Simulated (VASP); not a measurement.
# SiB (P-6m2) in VASP: notebook, part 2 of 2

VASP 6.6.1.

### 4 Single point, PBE

This run uses another cell than the first one, of 12.96 Å³/atom, 1.086 times its volume.

Contents of INCAR:

```
PREC = Normal
ENCUT = 520
EDIFF = 1E-5
ISMEAR = 0
SIGMA = 0.15
LREAL = Auto
LASPH = T
NELM = 80
ALGO = Fast
ISIF = 2
LWAVE = F
LCHARG = F
GGA = PE
```

Contents of KPOINTS:

```
regular mesh
0
Gamma
  8 8 4
```

Contents of POSCAR:

```
SiB
1.0
    6.3969040000      0.0000000000      0.0000000000
   -1.5992260000      2.7699400000      0.0000000000
    0.0000000000      0.0000000000      5.8527200000
Si B
4 4
Direct
    0.0000000000      0.0000000000      0.7027130000
    0.5000000000      0.0000000000      0.7027130000
    0.0000000000      0.0000000000      0.2972870000
    0.5000000000      0.0000000000      0.2972870000
    0.3333335000      0.3333330000      0.8600380000
    0.8333335000      0.3333330000      0.8600380000
    0.3333335000      0.3333330000      0.1399620000
    0.8333335000      0.3333330000      0.1399620000
```

Potentials or basis: VASP PAW PBE potentials, release 64 (Si, B).

Run with:

```
$ cat potpaw_PBE.64/Si/POTCAR potpaw_PBE.64/B/POTCAR > POTCAR
$ mpirun -np 1 vasp_std > vasp.out
```

OUTCAR:

```text
PREC = Normal
   ENCUT = 520
   EDIFF = 1E-5
   ISMEAR = 0
   LREAL = Auto
   LASPH = T
   NELM = 80
   ISIF = 2
   GGA = PE

 ion  position               nearest neighbor table
   1  0.000  0.000  0.703-   6 2.06   6 2.06   5 2.06   3 2.37
   2  0.500  0.000  0.703-   5 2.06   5 2.06   6 2.06   4 2.37
   3  0.000  0.000  0.297-   8 2.06   8 2.06   7 2.06   1 2.37
   4  0.500  0.000  0.297-   7 2.06   7 2.06   8 2.06   2 2.37
   5  0.333  0.333  0.860-   7 1.64   2 2.06   2 2.06   1 2.06
   6  0.833  0.333  0.860-   8 1.64   1 2.06   1 2.06   2 2.06
   7  0.333  0.333  0.140-   5 1.64   4 2.06   4 2.06   3 2.06
   8  0.833  0.333  0.140-   6 1.64   3 2.06   3 2.06   4 2.06

  Warning from LATTYP: Monoclinic adjustment (A1->A3, A2->A1, A3->A2)!
  LATTYP: Found a simple orthorhombic cell.
 ALAT       =     3.1984514070
 B/A-ratio  =     1.7320510217
 C/A-ratio  =     1.8298605342

  Lattice vectors:

 A1 = (   1.5992260000,  -2.7699400000,   0.0000000000)
 A2 = (   4.7976780000,   2.7699400000,   0.0000000000)
 A3 = (   0.0000000000,   0.0000000000,   5.8527200000)

Analysis of symmetry for initial positions (statically):
=====================================================================
 Subroutine PRICEL returns following result:

  LATTYP: Found a hexagonal cell.
 ALAT       =     3.1984520000
 C/A-ratio  =     1.8298601949

  Lattice vectors:

 A1 = (   3.1984520000,   0.0000000000,   0.0000000000)
 A2 = (  -1.5992260000,   2.7699400000,   0.0000000000)
 A3 = (   0.0000000000,   0.0000000000,   5.8527200000)

   2 primitive cells build up your supercell.

 Routine SETGRP: Setting up the symmetry group for a
 simple orthorhombic supercell.

 Subroutine GETGRP returns: Found  4 space group operations
 (whereof  4 operations were pure point group operations)
 out of a pool of  8 trial point group operations.

The static configuration has the point symmetry C_2v.

Analysis of symmetry for dynamics (positions and initial velocities):
[... 148 lines left out ...]
  Fermi-wavevector in a.u.,A,eV,Ry     =   1.058104  1.999526 15.232855  1.119583
  Thomas-Fermi vector in A             =   2.193401
   LORBIT       =      0    0 simple, 1 ext, 2 COOP (PROOUT), +10 PAW based schemes
   GGA     = PE    functional components
   LHFCALC =     F    Hartree Fock is set to
   AEXX    =    0.0000 exact exchange contribution
   IVDW    =     0    specifies the selected vdW correction
   LEPSILON=     F    determine dielectric tensor
   LRPA    =     F    only Hartree local field effects (RPA)
 non-spin polarized calculation
 RMM-DIIS sequential band-by-band and
 Gauss-broadening in eV      SIGMA  =   0.15
  energy-cutoff  :      520.00
  volume of cell :      103.70
 maximum number of plane-waves:      2824
   NGX = 23   NGY = 11   NGZ = 21

 number of electron      28.0000006 magnetization

 Free energy of the ion-electron system (eV)
  ---------------------------------------------------
  ext. energy  EPLUGINS =         0.00000000
  ---------------------------------------------------
  free energy    TOTEN  =       -45.55333291 eV

  energy without entropy =      -45.52726755  energy(sigma->0) =      -45.54030023

 E-fermi :   5.6287     XC(G=0): -10.4230

 val. band max:        5.6278527311   @ k =   0.3750   0.0000   0.5000
 cond. band min:       5.6399086869   @ k =   0.2500   0.1250   0.0000
 fundamental gap:      0.0120559558
 Fermi energy:         5.6286908969

 k-point     1 :       0.0000    0.0000    0.0000
  band No.  band energies     occupation
      1      -6.6894      2.00000
      2      -3.8999      2.00000
      3      -3.1973      2.00000
      4      -1.7801      2.00000
      5      -1.5847      2.00000
      6      -0.3740      2.00000
[... 505 lines left out ...]
      6      -0.6953      2.00000
[... 11 lines left out ...]
     18       8.2411      0.00000
     19      11.4720      0.00000

 [... further k-points ...]
[... 5 lines left out ...]
  --------------------------------------------------------------------------------------
  -------------------------------------------------------------------------------------
  Total        0.2151419      0.4853537     -0.8613707     -0.2340105      0.0000000      0.0000000
  in kB        3.3238206      7.4984418    -13.3076925     -3.6153304      0.0000000      0.0000000
  external PRESSURE =      -0.8284767 kB  Pullay stress =       0.0000000 kB

 VOLUME and BASIS-vectors are now :
 -----------------------------------------------------------------------------
  energy-cutoff  :      520.00
  volume of cell :      103.70
      direct lattice vectors                 reciprocal lattice vectors
     6.396904000  0.000000000  0.000000000     0.156325623  0.090254663  0.000000000
    -1.599226000  2.769940000  0.000000000     0.000000000  0.361018650  0.000000000
     0.000000000  0.000000000  5.852720000     0.000000000  0.000000000  0.170860728

 POSITION                                       TOTAL-FORCE (eV/Angst)
 -----------------------------------------------------------------------------------
      0.00000      0.00000      4.11278         0.021699      0.012528      0.036558
      3.19845      0.00000      4.11278         0.021699      0.012528      0.036558
      0.00000      0.00000      1.73994         0.021699      0.012528     -0.036558
      3.19845      0.00000      1.73994         0.021699      0.012528     -0.036558
      1.59923      0.92331      5.03356        -0.021699     -0.012528     -0.003417
      4.79768      0.92331      5.03356        -0.021699     -0.012528     -0.003417
      1.59923      0.92331      0.81916        -0.021699     -0.012528      0.003417
      4.79768      0.92331      0.81916        -0.021699     -0.012528      0.003417
 -----------------------------------------------------------------------------------
    total drift:                               -0.000162      0.000687      0.000000

  FREE ENERGIE OF THE ION-ELECTRON SYSTEM (eV)
  ---------------------------------------------------
  free  energy   TOTEN  =       -45.5533329118 eV

  energy  without entropy=      -45.5272675460  energy(sigma->0) =      -45.54030023
```

stdout:

```text
POSCAR found type information on POSCAR SiB
 POSCAR found :  2 types and       8 ions
 scaLAPACK will be used
 -----------------------------------------------------------------------------
|                                                                             |
|                                                                             |
|     You have a (more or less) 'small supercell' and for smaller cells       |
|     it is recommended to use the reciprocal-space projection scheme!        |
|     The real-space optimization is not efficient for small cells and it     |
|     is also less accurate ...                                               |
|     Therefore, set LREAL=.FALSE. in the INCAR file.                         |
|                                                                             |
 -----------------------------------------------------------------------------

 LDA part: xc-table for (Slater+PW92), standard interpolation
 POSCAR, INCAR and KPOINTS ok, starting setup
 FFT: planning ... GRIDC
 FFT: planning ... GRID_SOFT
 FFT: planning ... GRID
 WAVECAR not read
 entering main loop
```

It took 52 s on 1 thread of Intel Xeon Platinum 8488C (Sapphire Rapids), shared host; peak memory 0.21 GiB.

Results:

- Free energy: -45.5533 eV
- Pressure: -0.1 GPa
- Largest force: 0.044 eV/Å
- Band gap on the k mesh: none (metal or under the smearing width)

Forces on the atoms (eV/Å):
```
Si   0.022  0.013  0.037
Si   0.022  0.013  0.037
Si   0.022  0.013 -0.037
Si   0.022  0.013 -0.037
B   -0.022 -0.013 -0.003
B   -0.022 -0.013 -0.003
B   -0.022 -0.013  0.003
B   -0.022 -0.013  0.003
```

### 5 Summary

```csv
cell,k mesh,gap on the mesh (eV),pressure (GPa),largest force (eV/Å)
"P-6m2, 11.94 Å³/atom",8 × 8 × 3,none,0.0,0.05
"P6_3mc, 12.8 Å³/atom",8 × 8 × 4,none,0.0,0.06
"P-6m2, 12.96 Å³/atom",8 × 8 × 4,none,-0.1,0.04
```

Alike in all rows: task single point; level PBE; potentials or basis VASP PAW PBE potentials, release 64 (Si, B); no spin polarisation; cutoff (eV) 520; smearing gaussian 0.15 eV.

Every run on the cell as given and a fine mesh finds a metal.

Absolute energies hang on the potentials; compare differences alone.

The «fundamental gap» in VASP's log is the distance between the sampled levels on either side of the Fermi energy, which even a metal has on a finite mesh.

Follow-up:

The output of the VASP run above holds a warning:

```
You have a (more or less) 'small supercell' and for smaller cells
it is recommended to use the reciprocal-space projection scheme!
The real-space optimization is not efficient for small cells and it
is also less accurate ...
Therefore, set LREAL=.FALSE. in the INCAR file.
```

LREAL = Auto evaluates the projectors on a real-space grid. That approximation is meant to save time in large cells, and LREAL = .FALSE. avoids its error.

The run was repeated with this line in the INCAR, and nothing else changed:

```
LREAL = .FALSE.
```

The warning no longer appears.

|  | first run | second run |
| --- | --- | --- |
| energy per atom, σ → 0 (eV) | -5.6925 | -5.6923 |
| pressure (GPa) | -0.08 | 0.04 |
| largest force on an atom (eV/Å) | 0.044 | 0.055 |

Here the changes are small in absolute terms, which could only be known by checking.

Both runs used VASP 6.6.1, the later one in a build with local bug fixes. The second took 34 s on one core of an Intel Xeon 6975P-C, on a shared host.
